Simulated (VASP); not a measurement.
# Fe (P1) in VASP: notebook, part 2 of 2

VASP 6.6.1.

**3. Single point, PBE**

INCAR

```
ALGO = Normal
EDIFF = 1E-7
ENCUT = 520
GGA = PE
ISIF = 2
ISMEAR = -1
LASPH = True
LCHARG = False
LREAL = Auto
LWAVE = False
NBANDS = 78
NELM = 80
PREC = Accurate
SIGMA = 0.17
```

KPOINTS

```
k-points
0
Gamma
  2 2 2
```

POSCAR

```
Fe
1.0
    6.0137380000      0.0000000000      0.0000000000
    0.0000000000      6.0137380000      0.0000000000
    0.0000000000      0.0000000000      6.0137380000
Fe
16
Direct
    0.0194055677      0.0109249854      0.0875162835
    0.4962470929      0.0617419648     -0.0434671414
    0.0081147533      0.5170162052      0.0138848749
    0.0062357223     -0.0249927749      0.4911920007
    0.3054339913      0.2466851732      0.3417342092
    0.5412440648      0.5376356602     -0.0195385965
    0.5187622075     -0.0573353877      0.5499075617
    0.7444288394      0.2407487656      0.3067809073
    0.0368157043      0.4617095058      0.4454301135
    0.2785455569      0.7779687110      0.2697822885
    0.1759305111      0.2732742930      0.7363307148
    0.4894792557      0.4966295505      0.5284566770
    0.7228449261      0.7447281541      0.2766831545
    0.7656801809      0.1924427037      0.7700535008
    0.2237709724      0.7594777159      0.7809286005
    0.8394113611      0.7627868058      0.7451771261
```

Potentials or basis: VASP PAW PBE potentials, release 64 (Fe).

On the command line:

```
$ cat potpaw_PBE.64/Fe/POTCAR > POTCAR
$ mpirun -np 1 vasp_std > vasp.out
```

OUTCAR:

```text
EDIFF = 1E-7
   ENCUT = 520
   GGA = PE
   ISIF = 2
   ISMEAR = -1
   LASPH = True
   LREAL = Auto
   NELM = 80
   PREC = Accurate

 ion  position               nearest neighbor table
   1  0.019  0.011  0.088-  10 2.36   4 2.44   8 2.53  13 2.65  14 2.68  15 2.68   5 2.70  16 2.76
                            11 2.80   2 2.99   3 3.00   3 3.08
   2  0.496  0.062  0.957-  14 2.12   7 2.55  11 2.66  15 2.67   8 2.80   5 2.81  10 2.86   6 2.88
                             1 2.99  16 3.02  13 3.03
   3  0.008  0.517  0.014-  15 2.40  16 2.41  11 2.44   9 2.62  13 2.70  10 2.73   6 2.82  14 2.84
                             8 2.89   1 3.00   1 3.08   5 3.12
   4  0.006  0.975  0.491-  16 2.23  10 2.42   1 2.44   8 2.50  15 2.54  11 2.54  13 2.55  14 2.57
                             5 2.59   9 2.95   7 2.96   9 3.10   7 3.11
   5  0.305  0.247  0.342-   9 2.16  12 2.18  11 2.50   7 2.56   4 2.59   8 2.65   1 2.70   2 2.81
                            10 2.86   3 3.12
   6  0.541  0.538  0.980-  13 2.43  15 2.62  16 2.66  12 2.75  10 2.76  14 2.78   3 2.82   2 2.88
                             8 2.92  11 3.08
   7  0.519  0.943  0.550-  13 2.37  10 2.43  14 2.49  16 2.50  15 2.51   2 2.55   5 2.56   8 2.68
                            12 2.69   4 2.96  11 3.08   4 3.11
   8  0.744  0.241  0.307-   9 2.36   4 2.50   1 2.53  12 2.55   5 2.65   7 2.68   2 2.80  14 2.80
                             3 2.89   6 2.92  13 2.99  13 3.04
   9  0.037  0.462  0.445-   5 2.16  11 2.25   8 2.36  10 2.62   3 2.62  13 2.74  12 2.78  16 2.82
                            15 2.92   4 2.95  14 3.02   4 3.10
  10  0.279  0.778  0.270-   1 2.36   4 2.42   7 2.43   9 2.62  12 2.63  13 2.68   3 2.73   6 2.76
                             5 2.86   2 2.86  15 2.96  15 3.09
  11  0.176  0.273  0.736-   9 2.25   3 2.44   5 2.50  14 2.52   4 2.54  12 2.63   2 2.66   1 2.80
                            15 2.95   7 3.08   6 3.08  15 3.11
  12  0.489  0.497  0.528-   5 2.18  13 2.55   8 2.55  10 2.63  11 2.63   7 2.69  15 2.71   6 2.75
                             9 2.78  14 2.87  16 2.95
  13  0.723  0.745  0.277-   7 2.37   6 2.43   4 2.55  12 2.55   1 2.65  10 2.68   3 2.70   9 2.74
                            16 2.91   8 2.99   2 3.03   8 3.04
  14  0.766  0.192  0.770-   2 2.12   7 2.49  11 2.52   4 2.57  16 2.63   1 2.68   6 2.78   8 2.80
                             3 2.84  12 2.87   9 3.02
  15  0.224  0.759  0.781-  16 2.32   3 2.40   7 2.51   4 2.54   6 2.62   2 2.67   1 2.68  12 2.71
                             9 2.92  11 2.95  10 2.96  10 3.09  11 3.11
  16  0.839  0.763  0.745-   4 2.23  15 2.32   3 2.41   7 2.50  14 2.63   6 2.66   1 2.76   9 2.82
                            13 2.91  12 2.95   2 3.02

  LATTYP: Found a simple cubic cell.
 ALAT       =     6.0137380000

  Lattice vectors:

 A1 = (   6.0137380000,   0.0000000000,   0.0000000000)
 A2 = (   0.0000000000,   6.0137380000,   0.0000000000)
 A3 = (   0.0000000000,   0.0000000000,   6.0137380000)

Analysis of symmetry for initial positions (statically):
=====================================================================
 Subroutine PRICEL returns:
 Original cell was already a primitive cell.

 Routine SETGRP: Setting up the symmetry group for a
 simple cubic supercell.

 Subroutine GETGRP returns: Found  1 space group operations
 (whereof  1 operations were pure point group operations)
 out of a pool of 48 trial point group operations.

The static configuration has the point symmetry C_1 .

Analysis of symmetry for dynamics (positions and initial velocities):
=====================================================================
 Subroutine PRICEL returns:
 Original cell was already a primitive cell.

 Routine SETGRP: Setting up the symmetry group for a
[... 101 lines left out ...]
   total plane-waves  NPLWV = 110592
   dimension x,y,z NGX =    48 NGY =   48 NGZ =   48
   dimension x,y,z NGXF=    96 NGYF=   96 NGZF=   96
   ions per type =              16
   NGX,Y,Z   is equivalent  to a cutoff of  13.27, 13.27, 13.27 a.u.
   NGXF,Y,Z  is equivalent  to a cutoff of  26.54, 26.54, 26.54 a.u.
 SYSTEM =  unknown system
   PREC   = accura    normal or accurate (medium, high low for compatibility)
   ISTART =      0    job   : 0-new  1-cont  2-samecut
   ICHARG =      2    charge: 1-file 2-atom 10-const
   ISPIN  =      1    spin polarized calculation?
   LNONCOLLINEAR =      F non collinear calculations
   LSORBIT =      F    spin-orbit coupling
   LASPH  =      T    aspherical Exc in radial PAW
   ENCUT  =  520.0 eV  38.22 Ry    6.18 a.u.  11.18 11.18 11.18*2*pi/ulx,y,z
   NELM   =     80;   NELMIN=  2; NELMDL= -5     # of ELM steps
   EDIFF  = 0.1E-06   stopping-criterion for ELM
   LREAL  =      T    real-space projection
   EDIFFG = 0.1E-05   stopping-criterion for IOM
   NSW    =      0    number of steps for IOM
   IBRION =     -1    ionic relax: 0-MD 1-quasi-New 2-CG
   NFREE  =      0    steps in history (QN), initial steepest desc. (CG)
   ISIF   =      2    stress and relaxation
   ISYM   =      2    0-nonsym 1-usesym 2-fastsym
   POTIM  = 0.5000    time-step for ionic-motion
   TEBEG  =    0.0;   TEEND  =   0.0 temperature during run
   PSTRESS=    0.0 pullay stress
   NELECT =     128.0000    total number of electrons
   NUPDOWN=      -1.0000    fix difference up-down
   EMIN   =  10.00;   EMAX   =-10.00  energy-range for DOS
   EFERMI =   0.00;   METHOD = LEGACY
   ISMEAR =    -1;   SIGMA  =   0.17  broadening in eV -4-tet -1-fermi 0-gaus
   EFERMI_NEDOS =   21; number of points for ismear=-14 and -15
   IALGO  =     38    algorithm
   IMIX   =      4    mixing-type and parameters
     AMIX     =   0.40;   BMIX     =  1.00
     AMIX_MAG =   1.60;   BMIX_MAG =  1.00
  volume/ion in A,a.u.               =      13.59        91.73
  Fermi-wavevector in a.u.,A,eV,Ry     =   1.371935  2.592582 25.608976  1.882207
  Thomas-Fermi vector in A             =   2.497588
   LORBIT       =      0    0 simple, 1 ext, 2 COOP (PROOUT), +10 PAW based schemes
   GGA     = PE    functional components
   LHFCALC =     F    Hartree Fock is set to
   AEXX    =    0.0000 exact exchange contribution
   IVDW    =     0    specifies the selected vdW correction
   LEPSILON=     F    determine dielectric tensor
   LRPA    =     F    only Hartree local field effects (RPA)
 non-spin polarized calculation
  energy-cutoff  :      520.00
  volume of cell :      217.49
 maximum number of plane-waves:      5904
 NGX is ok and might be reduce to    48
   NGX = 23   NGY = 23   NGZ = 23

 number of electron     127.9999993 magnetization

 Free energy of the ion-electron system (eV)
  ---------------------------------------------------
  ext. energy  EPLUGINS =         0.00000000
  ---------------------------------------------------
  free energy    TOTEN  =      -119.48755046 eV

  energy without entropy =     -115.37585143  energy(sigma->0) =     -117.43170095

 E-fermi :   4.2236     XC(G=0): -12.1123

 val. band max:        4.2141411499   @ k =   0.5000   0.5000   0.0000
 cond. band min:       4.2238209187   @ k =   0.0000   0.0000   0.0000
 fundamental gap:      0.0096797688
 Fermi energy:         4.2235697249

 k-point     1 :       0.0000    0.0000    0.0000
  band No.  band energies     occupation
      1      -3.2141      2.00000
      2       0.1283      2.00000
      3       0.1708      2.00000
      4       0.2931      2.00000
      5       0.3354      2.00000
      6       0.4904      2.00000
[... 621 lines left out ...]
     75       4.6582      0.14394
     76       4.6955      0.11728
 [bands above 76 left out]

------------------------ aborting loop because EDIFF is reached ----------------------------------------

  FORCE on cell =-STRESS in cart. coord.  units (eV):
  Direction    XX          YY          ZZ          XY          YZ          ZX
  --------------------------------------------------------------------------------------
  -------------------------------------------------------------------------------------
  Total      -36.8619068    -43.2235148    -38.1291819     -0.2178801     -0.7466731     -1.3950932
  in kB     -271.5531650   -318.4176641   -280.8888887     -1.6050725     -5.5005683    -10.2773301
  external PRESSURE =    -290.2865726 kB  Pullay stress =       0.0000000 kB

 VOLUME and BASIS-vectors are now :
 -----------------------------------------------------------------------------
  energy-cutoff  :      520.00
  volume of cell :      217.49
      direct lattice vectors                 reciprocal lattice vectors
     6.013738000  0.000000000  0.000000000     0.166285927  0.000000000  0.000000000
     0.000000000  6.013738000  0.000000000     0.000000000  0.166285927  0.000000000
     0.000000000  0.000000000  6.013738000     0.000000000  0.000000000  0.166285927

 POSITION                                       TOTAL-FORCE (eV/Angst)
 -----------------------------------------------------------------------------------
      0.11670      0.06570      0.52630        -0.151283      0.025612     -0.471632
      2.98430      0.37130      5.75234        -0.603303     -0.598707      0.504074
      0.04880      3.10920      0.08350        -0.197757     -0.433543      0.228743
      0.03750      5.86344      2.95390         0.277424      0.703906     -0.650690
      1.83680      1.48350      2.05510         0.610894     -1.438310     -1.241065
      3.25490      3.23320      5.89624        -0.033645     -0.453271     -0.139865
[... 8 lines left out ...]
      1.34570      4.56730      4.69630         0.518524      0.139448      0.202165
      5.04800      4.58720      4.48130        -0.688469     -0.287645      0.779507
 -----------------------------------------------------------------------------------
    total drift:                               -0.001648      0.000928      0.002515

  FREE ENERGIE OF THE ION-ELECTRON SYSTEM (eV)
  ---------------------------------------------------
  free  energy   TOTEN  =      -119.4875504594 eV

  energy  without entropy=     -115.3758514340  energy(sigma->0) =     -117.43170095
```

Run time: 22 min. Hardware: 1 thread of AMD EPYC 7R43 (Zen 3), shared host; peak memory 0.32 GiB.

What came out:

- Free energy: -119.4876 eV
- Pressure: -29.0 GPa
- Largest force: 1.996 eV/Å
- Band gap on the k mesh: zero (bands 64 and 65 overlap by 0.09 eV)

Forces on the atoms (eV/Å):
```
Fe  -0.151  0.026 -0.472
Fe  -0.603 -0.599  0.504
Fe  -0.198 -0.434  0.229
Fe   0.277  0.704 -0.651
Fe   0.611 -1.438 -1.241
Fe  -0.034 -0.453 -0.140
Fe  -0.269  0.191  0.158
Fe  -0.285 -0.107 -0.174
Fe  -1.043  1.385 -0.076
Fe   0.413 -0.311 -0.422
Fe   0.537 -0.607  1.127
Fe   0.555  0.931  0.835
Fe  -0.270 -0.028 -0.194
Fe   0.628  0.888 -0.465
Fe   0.519  0.139  0.202
Fe  -0.688 -0.288  0.780
```

Levels at points of the mesh, in eV from the Fermi level:
```
           k point  band 60  band 61  band 62  band 63  band 64  band 65  band 66  band 67
(0.00, 0.00, 0.00)    -0.12    -0.08    -0.03    -0.01     0.00     0.04     0.05     0.12
(0.50, 0.00, 0.00)    -0.18    -0.11    -0.06    -0.05     0.02     0.04     0.09     0.15
(0.00, 0.50, 0.00)    -0.15    -0.11    -0.07     0.01     0.03     0.06     0.09     0.16
(0.00, 0.00, 0.50)    -0.15    -0.10    -0.07    -0.04     0.02     0.05     0.09     0.13
(0.50, 0.50, 0.00)    -0.24    -0.18    -0.12    -0.10    -0.04    -0.01     0.04     0.08
(0.00, 0.50, 0.50)    -0.21    -0.17    -0.15    -0.13    -0.08    -0.06    -0.02     0.03
(0.50, 0.00, 0.50)    -0.24    -0.19    -0.15    -0.13    -0.06     0.01     0.06     0.09
(0.50, 0.50, 0.50)    -0.17    -0.13    -0.11    -0.05     0.03     0.04     0.07     0.09
```

Caveat: the k points lie up to 0.52 Å⁻¹ apart; the run has no spin polarisation; forces of over 1 eV/Å act on the atoms, so gaps and moduli don't describe the material at rest. Spin polarisation is off, so any magnetic state and its effect on volume and gap are missing.

The «fundamental gap» in VASP's log is the distance between the sampled levels on either side of the Fermi energy, which even a metal has on a finite mesh.

Refining the calculation:

The output of one of the VASP runs behind these results (Fe, PBE, 2×2×2 mesh) holds a warning:

```
Your highest band is occupied at some k-points! Unless you are
performing a calculation for an insulator or semiconductor, without
unoccupied bands, you have included TOO FEW BANDS!! Please increase
the parameter NBANDS in file INCAR to ensure that the highest band
is unoccupied at all k-points. It is always recommended to include
a few unoccupied bands to accelerate the convergence of
molecular-dynamics runs (even for insulators or semiconductors),
since the presence of unoccupied bands improves wavefunction
prediction and helps to suppress 'band-crossings'.
```

With 78 bands the highest one wasn't always empty. A run without an empty band can't tell whether further states should be occupied, and if they should, its results are off.

So the calculation was run again with this line in the INCAR, and nothing else changed:

```
NBANDS = 110
```

The warning no longer appears.

|  | first run | second run |
| --- | --- | --- |
| energy per atom, σ → 0 (eV) | -7.3395 | -7.3362 |
| pressure (GPa) | -29.03 | -28.88 |
| largest force on an atom (eV/Å) | 1.996 | 2.002 |

With the change the energy per atom rises by 0.0033 eV. As far as this setting goes, the second run's values are the better ones. The other settings and the input cell are as before, and weren't tested.

Both runs used VASP 6.6.1, the later one in a build with local bug fixes that don't change this comparison. The second took 25 min on one core of an Intel Xeon Platinum 8375C, on a shared host.
